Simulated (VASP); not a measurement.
# MgO2 (R-3m) in VASP: further runs

MgO2 is run at these levels: LDA; tasks: single point.

Program: VASP 6.6.1. These are calculated values, not measurements. Logs are shortened: lines on timing, memory, paths and dates and some standing lists are left out, and cuts for length are marked.

## Step 1: The cell of the first run

The structure is trigonal, space group R-3m (No. 166). Conventional cell: a = 3.210 Å, b = 3.210 Å, c = 10.482 Å, α = 90.00°, β = 90.00°, γ = 120.00°. Within 2.8 Å of Mg (site symmetry -3m) lie 6 O at 2.11 Å. O (site symmetry 3m) has 1 O at 1.49 Å within 2.0 Å.

## Step 2: Single point, LDA

Contents of INCAR:

```
SYSTEM = MgO2
ALGO = Normal
EDIFF = 1E-7
ENCUT = 520
ISIF = 2
ISMEAR = 0
LASPH = .TRUE.
LCHARG = .TRUE.
LELF = .TRUE.
LREAL = .FALSE.
LVHAR = .TRUE.
LWAVE = .FALSE.
NBANDS = 14
NELM = 60
PREC = Accurate
SIGMA = 0.1
```

Contents of KPOINTS:

```
k-points
0
G
  6 6 6
  0 0 0
```

Contents of POSCAR:

```
MgO2
1.0
    1.6047610160      0.9265092046      3.4939788749
   -1.6047610160      0.9265092046      3.4939788749
    0.0000000000     -1.8530184092      3.4939788749
Mg O
1 2
Direct
    0.0000000000      0.0000000000      0.0000000000
    0.4287860000      0.4287860000      0.4287860000
    0.5712140000      0.5712140000      0.5712140000
```

Potentials or basis: VASP PAW LDA potentials, release 64 (Mg, O).

The run is started by

```
$ cat potpaw_LDA.64/Mg/POTCAR potpaw_LDA.64/O/POTCAR > POTCAR
$ mpirun -np 1 vasp_std > vasp.out
```

OUTCAR:

```text
SYSTEM = MgO2
   EDIFF = 1E-7
   ENCUT = 520
   ISIF = 2
   ISMEAR = 0
   LASPH = .TRUE.
   LREAL = .FALSE.
   NELM = 60
   PREC = Accurate

 ion  position               nearest neighbor table
   1  0.000  0.000  0.000-   3 2.11   3 2.11   2 2.11   2 2.11   3 2.11   2 2.11
   2  0.429  0.429  0.429-   3 1.49   1 2.11   1 2.11   1 2.11
   3  0.571  0.571  0.571-   2 1.49   1 2.11   1 2.11   1 2.11

  LATTYP: Found a trigonal (rhomboedric) cell.
 ALAT       =     3.9549419216
 COS(alpha) =     0.6707160928

  Lattice vectors:

 A1 = (   1.6047610160,   0.9265092046,   3.4939788749)
 A2 = (  -1.6047610160,   0.9265092046,   3.4939788749)
 A3 = (   0.0000000000,  -1.8530184092,   3.4939788749)

Analysis of symmetry for initial positions (statically):
=====================================================================
 Subroutine PRICEL returns:
 Original cell was already a primitive cell.

 Routine SETGRP: Setting up the symmetry group for a
 trigonal (rhombohedral) supercell.

 Subroutine GETGRP returns: Found 12 space group operations
 (whereof 12 operations were pure point group operations)
 out of a pool of 12 trial point group operations.

The static configuration has the point symmetry D_3d.

Analysis of symmetry for dynamics (positions and initial velocities):
=====================================================================
 Subroutine PRICEL returns:
 Original cell was already a primitive cell.

 Routine SETGRP: Setting up the symmetry group for a
 trigonal (rhombohedral) supercell.

 Subroutine GETGRP returns: Found 12 space group operations
 (whereof 12 operations were pure point group operations)
 out of a pool of 12 trial point group operations.

The dynamic configuration has the point symmetry D_3d.

 Subroutine INISYM returns: Found 12 space group operations
 (whereof 12 operations are pure point group operations),
 and found     1 'primitive' translations

----------------------------------------------------------------------------------------

                                     Primitive cell

  volume of cell :      31.1696

  direct lattice vectors                    reciprocal lattice vectors
     1.604761016  0.926509205  3.493978875     0.311572873  0.179886682  0.095402218
    -1.604761016  0.926509205  3.493978875    -0.311572873  0.179886682  0.095402218
     0.000000000 -1.853018409  3.493978875     0.000000000 -0.359773364  0.095402218

  length of vectors
     3.954941922  3.954941922  3.954941922     0.372207545  0.372207545  0.372207545

  position of ions in fractional coordinates (direct lattice)
     0.000000000  0.000000000  0.000000000
     0.428786000  0.428786000  0.428786000
     0.571214000  0.571214000  0.571214000

  ion indices of the primitive-cell ions
   primitive index   ion index
                 1           1
                 2           2
                 3           3

----------------------------------------------------------------------------------------

 KPOINTS: k-points

Automatic generation of k-mesh.
 Grid dimensions read from file:
 generate k-points for:    6    6    6

 Generating k-lattice:

  Cartesian coordinates                     Fractional coordinates (reciprocal lattice)
     0.051928812  0.029981114  0.015900370     0.166666667 -0.000000000  0.000000000
    -0.051928812  0.029981114  0.015900370    -0.000000000  0.166666667  0.000000000
     0.000000000 -0.059962227  0.015900370     0.000000000  0.000000000  0.166666667

  Length of vectors
     0.062034591  0.062034591  0.062034591

  Shift w.r.t. Gamma in fractional coordinates (k-lattice)
     0.000000000  0.000000000  0.000000000

 Subroutine IBZKPT returns following result:
 ===========================================

 Found     32 irreducible k-points:

 Following reciprocal coordinates:
            Coordinates               Weight
  0.000000  0.000000  0.000000      1.000000
  0.166667 -0.000000  0.000000      6.000000
  0.333333 -0.000000  0.000000      6.000000
  0.500000 -0.000000  0.000000      3.000000
  0.166667  0.166667  0.000000      6.000000
  0.333333  0.166667  0.000000     12.000000
[... 16 lines left out ...]
  0.500000  0.500000  0.166667      6.000000
 -0.333333  0.500000  0.166667     12.000000
 [... further k-points ...]
   k-points           NKPTS =     32   k-points in BZ     NKDIM =     32   number of bands    NBANDS=     14
   number of dos      NEDOS =    301   number of ions     NIONS =      3
   total plane-waves  NPLWV =  27000
   dimension x,y,z NGX =    30 NGY =   30 NGZ =   30
   dimension x,y,z NGXF=    60 NGYF=   60 NGZF=   60
   ions per type =               1   2
   NGX,Y,Z   is equivalent  to a cutoff of  12.61, 12.61, 12.61 a.u.
   NGXF,Y,Z  is equivalent  to a cutoff of  25.22, 25.22, 25.22 a.u.
 SYSTEM =  MgO2
   PREC   = accura    normal or accurate (medium, high low for compatibility)
   ISTART =      0    job   : 0-new  1-cont  2-samecut
   ICHARG =      2    charge: 1-file 2-atom 10-const
   ISPIN  =      1    spin polarized calculation?
   LNONCOLLINEAR =      F non collinear calculations
   LSORBIT =      F    spin-orbit coupling
   LASPH  =      T    aspherical Exc in radial PAW
   ENCUT  =  520.0 eV  38.22 Ry    6.18 a.u.   7.35  7.35  7.35*2*pi/ulx,y,z
   NELM   =     60;   NELMIN=  2; NELMDL= -5     # of ELM steps
   EDIFF  = 0.1E-06   stopping-criterion for ELM
   LREAL  =      F    real-space projection
   EDIFFG = 0.1E-05   stopping-criterion for IOM
   NSW    =      0    number of steps for IOM
   IBRION =     -1    ionic relax: 0-MD 1-quasi-New 2-CG
   NFREE  =      0    steps in history (QN), initial steepest desc. (CG)
   ISIF   =      2    stress and relaxation
   ISYM   =      2    0-nonsym 1-usesym 2-fastsym
   POTIM  = 0.5000    time-step for ionic-motion
   TEBEG  =    0.0;   TEEND  =   0.0 temperature during run
   PSTRESS=    0.0 pullay stress
   NELECT =      14.0000    total number of electrons
   NUPDOWN=      -1.0000    fix difference up-down
   EMIN   =  10.00;   EMAX   =-10.00  energy-range for DOS
   EFERMI =   0.00;   METHOD = LEGACY
   ISMEAR =     0;   SIGMA  =   0.10  broadening in eV -4-tet -1-fermi 0-gaus
   EFERMI_NEDOS =   21; number of points for ismear=-14 and -15
   IALGO  =     38    algorithm
   IMIX   =      4    mixing-type and parameters
     AMIX     =   0.40;   BMIX     =  1.00
     AMIX_MAG =   1.60;   BMIX_MAG =  1.00
  volume/ion in A,a.u.               =      10.39        70.11
  Fermi-wavevector in a.u.,A,eV,Ry     =   1.253739  2.369222 21.386457  1.571860
  Thomas-Fermi vector in A             =   2.387577
   LORBIT       =      0    0 simple, 1 ext, 2 COOP (PROOUT), +10 PAW based schemes
   GGA     = CA    functional components
   LHFCALC =     F    Hartree Fock is set to
   AEXX    =    0.0000 exact exchange contribution
   IVDW    =     0    specifies the selected vdW correction
   LEPSILON=     F    determine dielectric tensor
   LRPA    =     F    only Hartree local field effects (RPA)
 non-spin polarized calculation
 Gauss-broadening in eV      SIGMA  =   0.10
  energy-cutoff  :      520.00
  volume of cell :       31.17
 maximum number of plane-waves:       850
 NGX is ok and might be reduce to    30
   NGX = 15   NGY = 15   NGZ = 15

 number of electron      14.0000001 magnetization

 Free energy of the ion-electron system (eV)
  ---------------------------------------------------
  ext. energy  EPLUGINS =         0.00000000
  ---------------------------------------------------
  free energy    TOTEN  =       -18.47917937 eV

  energy without entropy =      -18.47917937  energy(sigma->0) =      -18.47917937

 E-fermi :   2.7950     XC(G=0): -10.8008

 val. band max:        2.3722134700   @ k =   0.5000   0.5000   0.5000
 cond. band min:       4.5277940446   @ k =   0.5000   0.5000   0.5000
 fundamental gap:      2.1555805746
 Fermi energy:         2.7950347355

 k-point     1 :       0.0000    0.0000    0.0000
  band No.  band energies     occupation
      1     -18.6988      2.00000
      2     -11.8388      2.00000
      3      -5.3879      2.00000
      4      -0.9495      2.00000
      5      -0.9495      2.00000
      6       1.5588      2.00000
      7       1.5588      2.00000
      8       6.7247      0.00000
      9       7.0308      0.00000
     10      14.1883      0.00000
     11      15.9859      0.00000
     12      16.8717      0.00000
     13      16.8717      0.00000
     14      18.5471      0.00000

 k-point     2 :       0.1667   -0.0000    0.0000
  band No.  band energies     occupation
      1     -18.5764      2.00000
      2     -11.9168      2.00000
      3      -5.1912      2.00000
      4      -1.6760      2.00000
      5      -1.0392      2.00000
      6       1.3888      2.00000
      7       1.4393      2.00000
      8       6.8655      0.00000
      9       7.8376      0.00000
     10      14.2976      0.00000
     11      14.9074      0.00000
     12      16.3925      0.00000
     13      17.5269      0.00000
     14      17.6163      0.00000

 k-point     3 :       0.3333   -0.0000    0.0000
  band No.  band energies     occupation
      1     -18.3172      2.00000
      2     -12.0736      2.00000
      3      -4.7478      2.00000
      4      -2.9680      2.00000
      5      -1.2097      2.00000
      6       1.2072      2.00000
      7       1.2267      2.00000
      8       6.6035      0.00000
      9       9.7073      0.00000
     10      13.0208      0.00000
     11      14.5446      0.00000
     12      16.1822      0.00000
     13      16.9887      0.00000
     14      19.0254      0.00000
[... 324 lines left out ...]
 k-point    23 :       0.5000    0.5000    0.1667
  band No.  band energies     occupation
      1     -18.0993      2.00000
      2     -12.8410      2.00000
      3      -3.4840      2.00000
      4      -2.6106      2.00000
      5      -1.8568      2.00000
      6       0.5746      2.00000
      7       2.2756      2.00000
      8       5.5373      0.00000
      9       9.6293      0.00000
     10      12.7326      0.00000
     11      13.4323      0.00000
     12      15.8962      0.00000
     13      17.5691      0.00000
     14      21.6788      0.00000

 k-point    24 :      -0.3333    0.5000    0.1667
  band No.  band energies     occupation
      1     -18.0522      2.00000
      2     -12.6176      2.00000
      3      -3.8400      2.00000
      4      -2.5922      2.00000
      5      -2.2624      2.00000
      6       0.2946      2.00000
      7       1.9212      2.00000
      8       5.8494      0.00000
      9      10.8353      0.00000
     10      12.5018      0.00000
     11      14.2247      0.00000
     12      15.4205      0.00000
     13      17.5072      0.00000
     14      19.7586      0.00000

 [... further k-points ...]
[... 5 lines left out ...]
  --------------------------------------------------------------------------------------
  -------------------------------------------------------------------------------------
  Total       -1.9464986     -1.9464986     -2.3952766      0.0000000     -0.0000000      0.0000000
  in kB     -100.0536762   -100.0536763   -123.1217084      0.0000000     -0.0000000      0.0000000
  external PRESSURE =    -107.7430203 kB  Pullay stress =       0.0000000 kB

 VOLUME and BASIS-vectors are now :
 -----------------------------------------------------------------------------
  energy-cutoff  :      520.00
  volume of cell :       31.17
      direct lattice vectors                 reciprocal lattice vectors
     1.604761016  0.926509205  3.493978875     0.311572873  0.179886682  0.095402218
    -1.604761016  0.926509205  3.493978875    -0.311572873  0.179886682  0.095402218
     0.000000000 -1.853018409  3.493978875     0.000000000 -0.359773364  0.095402218

 POSITION                                       TOTAL-FORCE (eV/Angst)
 -----------------------------------------------------------------------------------
      0.00000      0.00000      0.00000         0.000000      0.000000     -0.000000
      0.00000      0.00000      4.49451         0.000000     -0.000000      0.194306
      0.00000      0.00000      5.98743         0.000000      0.000000     -0.194306
 -----------------------------------------------------------------------------------
    total drift:                                0.000000     -0.000000      0.000000

  FREE ENERGIE OF THE ION-ELECTRON SYSTEM (eV)
  ---------------------------------------------------
  free  energy   TOTEN  =       -18.4791793723 eV

  energy  without entropy=      -18.4791793723  energy(sigma->0) =      -18.47917937
```

Run time: 9.2 s. Hardware: 1 thread of AMD EPYC 9R45 (Zen 5), shared host; peak memory 0.12 GiB.

What came out:

```yaml
Free_energy: -18.4792 eV
Pressure: -10.8 GPa
Largest_force: 0.194 eV/Å
Band_gap_on_the_k_mesh: 2.16 eV, direct
```

Forces in eV/Å, atoms in the order of the input:
```
Mg   0.000  0.000  0.000
O    0.000  0.000  0.194
O    0.000  0.000 -0.194
```

Stress tensor (GPa, compression positive):
```
-10.01   0.00   0.00
  0.00 -10.01   0.00
  0.00   0.00 -12.31
```

A k mesh can miss the band edges. Expect the measured gap to be larger: semilocal functionals such as LDA lack the derivative discontinuity.

(Part 1 of 2 ends here.)
